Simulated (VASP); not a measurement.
# GaRe4 (Im-3m) in VASP: notebook

The runs below take GaRe4 through single point, relaxation of cell and atoms, with PBE.

Program: VASP 6.6.1. These are calculated values, not measurements. Logs are shortened: lines on timing, memory, paths and dates and some standing lists are left out, and cuts for length are marked.

### Step 1. The cell of the first run

Symmetry: Im-3m, No. 229, cubic system. The conventional cell has a = 5.605 Å, b = 5.605 Å, c = 5.605 Å, α = 90.00°, β = 90.00°, γ = 90.00°. Within 3.2 Å of Ga (site symmetry m-3m) lie 8 Re at 2.43 Å. Re (site symmetry -3m) has 2 Ga at 2.43 Å and 6 Re at 2.80 Å within 3.2 Å.

The cell was generated, and may not be a known phase.

### Step 2. Single point, PBE

Contents of INCAR:

```
SYSTEM = GaRe4
  PREC = Accurate
  ENCUT = 520
  EDIFF = 1E-6
  ISMEAR = 0
  SIGMA = 0.1
  LREAL = .FALSE.
  LASPH = .TRUE.
  NELM = 100
  ALGO = Normal
  ISIF = 2
  LWAVE = .FALSE.
  LCHARG = .TRUE.
  GGA = PE
  LELF = .TRUE.
  LVHAR = .TRUE.
  NBANDS = 28
```

Contents of KPOINTS:

```
regular mesh
0
G
  4 4 4
  0 0 0
```

Contents of POSCAR:

```
GaRe4
1.0
   -2.8024539830      2.8024539830      2.8024539830
    2.8024539830     -2.8024539830      2.8024539830
    2.8024539830      2.8024539830     -2.8024539830
Ga Re
1 4
Direct
    0.0000000000      0.0000000000      0.0000000000
    0.0000000000      0.0000000000      0.5000000000
    0.0000000000      0.5000000000      0.0000000000
    0.5000000000      0.0000000000      0.0000000000
    0.5000000000      0.5000000000      0.5000000000
```

Potentials or basis: VASP PAW PBE potentials, release 64 (Ga_d, Re).

On the command line:

```console
> cat potpaw_PBE.64/Ga_d/POTCAR potpaw_PBE.64/Re/POTCAR > POTCAR
> mpirun -np 1 vasp_std > vasp.out
```

OUTCAR:

```text
SYSTEM = GaRe4
   PREC = Accurate
   ENCUT = 520
   EDIFF = 1E-6
   ISMEAR = 0
   LREAL = .FALSE.
   LASPH = .TRUE.
   NELM = 100
   ISIF = 2
   GGA = PE

 ion  position               nearest neighbor table
   1  0.000  0.000  0.000-   2 2.43   3 2.43   4 2.43   5 2.43   2 2.43   3 2.43   4 2.43   5 2.43

   2  0.000  0.000  0.500-   1 2.43   1 2.43   4 2.80   5 2.80   3 2.80   3 2.80   4 2.80   5 2.80

   3  0.000  0.500  0.000-   1 2.43   1 2.43   4 2.80   5 2.80   2 2.80   2 2.80   5 2.80   4 2.80

   4  0.500  0.000  0.000-   1 2.43   1 2.43   3 2.80   5 2.80   5 2.80   2 2.80   2 2.80   3 2.80

   5  0.500  0.500  0.500-   1 2.43   1 2.43   3 2.80   4 2.80   4 2.80   3 2.80   2 2.80   2 2.80

  LATTYP: Found a body centered cubic cell.
 ALAT       =     5.6049079660

  Lattice vectors:

 A1 = (  -2.8024539830,   2.8024539830,   2.8024539830)
 A2 = (   2.8024539830,  -2.8024539830,   2.8024539830)
 A3 = (   2.8024539830,   2.8024539830,  -2.8024539830)

Analysis of symmetry for initial positions (statically):
=====================================================================
 Subroutine PRICEL returns:
 Original cell was already a primitive cell.

 Routine SETGRP: Setting up the symmetry group for a
 body centered cubic supercell.

 Subroutine GETGRP returns: Found 48 space group operations
 (whereof 48 operations were pure point group operations)
 out of a pool of 48 trial point group operations.

The static configuration has the point symmetry O_h .

Analysis of symmetry for dynamics (positions and initial velocities):
=====================================================================
 Subroutine PRICEL returns:
 Original cell was already a primitive cell.

 Routine SETGRP: Setting up the symmetry group for a
 body centered cubic supercell.

 Subroutine GETGRP returns: Found 48 space group operations
 (whereof 48 operations were pure point group operations)
 out of a pool of 48 trial point group operations.

The dynamic configuration has the point symmetry O_h .

 Subroutine INISYM returns: Found 48 space group operations
 (whereof 48 operations are pure point group operations),
 and found     1 'primitive' translations

----------------------------------------------------------------------------------------

                                     Primitive cell

  volume of cell :      88.0391

  direct lattice vectors                    reciprocal lattice vectors
    -2.802453983  2.802453983  2.802453983     0.000000000  0.178415062  0.178415062
     2.802453983 -2.802453983  2.802453983     0.178415062  0.000000000  0.178415062
     2.802453983  2.802453983 -2.802453983     0.178415062  0.178415062  0.000000000

  length of vectors
     4.853992684  4.853992684  4.853992684     0.252317000  0.252317000  0.252317000

  position of ions in fractional coordinates (direct lattice)
     0.000000000  0.000000000  0.000000000
     0.000000000  0.000000000  0.500000000
     0.000000000  0.500000000  0.000000000
     0.500000000  0.000000000  0.000000000
     0.500000000  0.500000000  0.500000000

  ion indices of the primitive-cell ions
   primitive index   ion index
                 1           1
                 2           2
                 3           3
                 4           4
                 5           5

----------------------------------------------------------------------------------------

 KPOINTS: regular mesh

Automatic generation of k-mesh.
 Grid dimensions read from file:
 generate k-points for:    4    4    4

 Generating k-lattice:

  Cartesian coordinates                     Fractional coordinates (reciprocal lattice)
     0.000000000  0.044603765  0.044603765     0.250000000  0.000000000  0.000000000
     0.044603765  0.000000000  0.044603765     0.000000000  0.250000000  0.000000000
     0.044603765  0.044603765  0.000000000     0.000000000  0.000000000  0.250000000

  Length of vectors
     0.063079250  0.063079250  0.063079250

  Shift w.r.t. Gamma in fractional coordinates (k-lattice)
     0.000000000  0.000000000  0.000000000

 Subroutine IBZKPT returns following result:
 ===========================================

 Found      8 irreducible k-points:

 Following reciprocal coordinates:
            Coordinates               Weight
  0.000000  0.000000  0.000000      1.000000
  0.250000  0.000000  0.000000     12.000000
  0.500000  0.000000  0.000000      6.000000
  0.250000  0.250000  0.000000     24.000000
  0.250000  0.250000  0.250000      2.000000
 -0.250000  0.250000  0.250000      6.000000
  0.500000  0.500000  0.250000     12.000000
  0.500000  0.500000  0.500000      1.000000
   k-points           NKPTS =      8   k-points in BZ     NKDIM =      8   number of bands    NBANDS=     28
   number of dos      NEDOS =    301   number of ions     NIONS =      5
   total plane-waves  NPLWV =  46656
   dimension x,y,z NGX =    36 NGY =   36 NGZ =   36
   dimension x,y,z NGXF=    72 NGYF=   72 NGZF=   72
   ions per type =               1   4
   NGX,Y,Z   is equivalent  to a cutoff of  12.33, 12.33, 12.33 a.u.
   NGXF,Y,Z  is equivalent  to a cutoff of  24.66, 24.66, 24.66 a.u.
 SYSTEM =  GaRe4
   PREC   = accura    normal or accurate (medium, high low for compatibility)
   ISTART =      0    job   : 0-new  1-cont  2-samecut
   ICHARG =      2    charge: 1-file 2-atom 10-const
   ISPIN  =      1    spin polarized calculation?
   LNONCOLLINEAR =      F non collinear calculations
   LSORBIT =      F    spin-orbit coupling
   LASPH  =      T    aspherical Exc in radial PAW
   ENCUT  =  520.0 eV  38.22 Ry    6.18 a.u.   9.03  9.03  9.03*2*pi/ulx,y,z
   NELM   =    100;   NELMIN=  2; NELMDL= -5     # of ELM steps
   EDIFF  = 0.1E-05   stopping-criterion for ELM
   LREAL  =      F    real-space projection
[... 7 lines left out ...]
   TEBEG  =    0.0;   TEEND  =   0.0 temperature during run
   PSTRESS=    0.0 pullay stress
   NELECT =      41.0000    total number of electrons
   NUPDOWN=      -1.0000    fix difference up-down
   EMIN   =  10.00;   EMAX   =-10.00  energy-range for DOS
   EFERMI =   0.00;   METHOD = LEGACY
   ISMEAR =     0;   SIGMA  =   0.10  broadening in eV -4-tet -1-fermi 0-gaus
   EFERMI_NEDOS =   21; number of points for ismear=-14 and -15
   IALGO  =     38    algorithm
   IMIX   =      4    mixing-type and parameters
     AMIX     =   0.40;   BMIX     =  1.00
     AMIX_MAG =   1.60;   BMIX_MAG =  1.00
  volume/ion in A,a.u.               =      17.61       118.82
  Fermi-wavevector in a.u.,A,eV,Ry     =   1.268949  2.397967 21.908543  1.610233
  Thomas-Fermi vector in A             =   2.402017
   LORBIT       =      0    0 simple, 1 ext, 2 COOP (PROOUT), +10 PAW based schemes
   GGA     = PE    functional components
   LHFCALC =     F    Hartree Fock is set to
   AEXX    =    0.0000 exact exchange contribution
   IVDW    =     0    specifies the selected vdW correction
   LEPSILON=     F    determine dielectric tensor
   LRPA    =     F    only Hartree local field effects (RPA)
 non-spin polarized calculation
 Gauss-broadening in eV      SIGMA  =   0.10
  energy-cutoff  :      520.00
  volume of cell :       88.04
 maximum number of plane-waves:      2390
   NGX = 19   NGY = 19   NGZ = 19

 number of electron      40.9999983 magnetization

 Free energy of the ion-electron system (eV)
  ---------------------------------------------------
  ext. energy  EPLUGINS =         0.00000000
  ---------------------------------------------------
  free energy    TOTEN  =       -44.24811566 eV

  energy without entropy =      -44.20436716  energy(sigma->0) =      -44.22624141

 E-fermi :   5.9920     XC(G=0): -12.3011

 val. band max:        5.9811728226   @ k =   0.2500   0.0000   0.0000
 cond. band min:       6.0305466058   @ k =   0.2500   0.2500   0.0000
 fundamental gap:      0.0493737832
 Fermi energy:         5.9920272237

 k-point     1 :       0.0000    0.0000    0.0000
  band No.  band energies     occupation
      1      -8.9357      2.00000
      2      -8.9357      2.00000
      3      -8.9357      2.00000
      4      -8.7546      2.00000
      5      -8.7546      2.00000
      6      -4.8783      2.00000
[... 20 lines left out ...]
     27       9.5888      0.00000
     28       9.5889      0.00000

 k-point     2 :       0.2500    0.0000    0.0000
  band No.  band energies     occupation
      1      -8.9264      2.00000
      2      -8.8974      2.00000
      3      -8.8540      2.00000
      4      -8.7371      2.00000
      5      -8.7363      2.00000
      6      -4.1861      2.00000
[... 20 lines left out ...]
     27       7.8047      0.00000
     28       8.6592      0.00000

 k-point     3 :       0.5000    0.0000    0.0000
  band No.  band energies     occupation
      1      -8.9170      2.00000
      2      -8.8627      2.00000
      3      -8.7685      2.00000
      4      -8.7185      2.00000
      5      -8.7180      2.00000
      6      -3.0193      2.00000
[... 20 lines left out ...]
     27       7.1348      0.00000
     28       9.0679      0.00000

 k-point     4 :       0.2500    0.2500    0.0000
  band No.  band energies     occupation
      1      -8.9002      2.00000
      2      -8.8495      2.00000
      3      -8.7953      2.00000
      4      -8.7192      2.00000
      5      -8.7184      2.00000
      6      -3.1373      2.00000
[... 20 lines left out ...]
     27       7.2804      0.00000
     28       7.4540      0.00000

 k-point     5 :       0.2500    0.2500    0.2500
  band No.  band energies     occupation
      1      -8.8464      2.00000
      2      -8.8464      2.00000
      3      -8.8464      2.00000
      4      -8.7177      2.00000
      5      -8.7177      2.00000
      6      -2.8658      2.00000
[... 20 lines left out ...]
     27       6.0861      0.18346
     28       6.0885      0.17232

 k-point     6 :      -0.2500    0.2500    0.2500
  band No.  band energies     occupation
      1      -8.8511      2.00000
      2      -8.8511      2.00000
      3      -8.8418      2.00000
      4      -8.7223      2.00000
      5      -8.7200      2.00000
      6      -3.5463      2.00000
[... 20 lines left out ...]
     27       8.1870      0.00000
     28      10.0422      0.00000

 k-point     7 :       0.5000    0.5000    0.2500
  band No.  band energies     occupation
      1      -8.8389      2.00000
      2      -8.8083      2.00000
      3      -8.7623      2.00000
      4      -8.7052      2.00000
      5      -8.7048      2.00000
      6      -2.3766      2.00000
[... 20 lines left out ...]
     27       8.0450      0.00000
     28       8.5306      0.00000

 k-point     8 :       0.5000    0.5000    0.5000
  band No.  band energies     occupation
      1      -8.7560      2.00000
      2      -8.7560      2.00000
      3      -8.7560      2.00000
      4      -8.6913      2.00000
      5      -8.6913      2.00000
      6      -0.6609      2.00000
[... 20 lines left out ...]
     27      10.1323      0.00000
     28      10.1323      0.00000

------------------------ aborting loop because EDIFF is reached ----------------------------------------

  FORCE on cell =-STRESS in cart. coord.  units (eV):
  Direction    XX          YY          ZZ          XY          YZ          ZX
  --------------------------------------------------------------------------------------
  -------------------------------------------------------------------------------------
  Total       -0.0079813     -0.0079813     -0.0079813      0.0000000     -0.0000000     -0.0000000
  in kB       -0.1452468     -0.1452468     -0.1452468      0.0000000     -0.0000000     -0.0000000
  external PRESSURE =      -0.1452468 kB  Pullay stress =       0.0000000 kB

 VOLUME and BASIS-vectors are now :
 -----------------------------------------------------------------------------
  energy-cutoff  :      520.00
  volume of cell :       88.04
      direct lattice vectors                 reciprocal lattice vectors
    -2.802453983  2.802453983  2.802453983     0.000000000  0.178415062  0.178415062
     2.802453983 -2.802453983  2.802453983     0.178415062  0.000000000  0.178415062
     2.802453983  2.802453983 -2.802453983     0.178415062  0.178415062  0.000000000

 POSITION                                       TOTAL-FORCE (eV/Angst)
 -----------------------------------------------------------------------------------
      0.00000      0.00000      0.00000         0.000000     -0.000000     -0.000000
      1.40123      1.40123     -1.40123         0.000000      0.000000     -0.000000
      1.40123     -1.40123      1.40123        -0.000000     -0.000000      0.000000
     -1.40123      1.40123      1.40123         0.000000     -0.000000      0.000000
      1.40123      1.40123      1.40123        -0.000000     -0.000000      0.000000
 -----------------------------------------------------------------------------------
    total drift:                               -0.000000     -0.000000     -0.000000

  FREE ENERGIE OF THE ION-ELECTRON SYSTEM (eV)
  ---------------------------------------------------
  free  energy   TOTEN  =       -44.2481156638 eV

  energy  without entropy=      -44.2043671620  energy(sigma->0) =      -44.22624141
```

It took 42 s on 1 thread of Intel Xeon 6975P-C (Granite Rapids), shared host; peak memory 0.21 GiB.

What came out:

```
Free energy            : -44.2481 eV
Pressure               : 0.0 GPa
Band gap on the k mesh : zero (an odd number of electrons rules out a gap without spin polarisation)
```

Caveat: the k points lie up to 0.40 Å⁻¹ apart, too coarse for converged energies and pressures of a metal; the highest band isn't always empty, so the run may have too few bands; spin-orbit coupling is left out, which moves the levels of the heavy elements.

(Continued in part 2 of 2.)

The gap in the log of VASP goes by the Fermi energy; the results here count the filled bands.
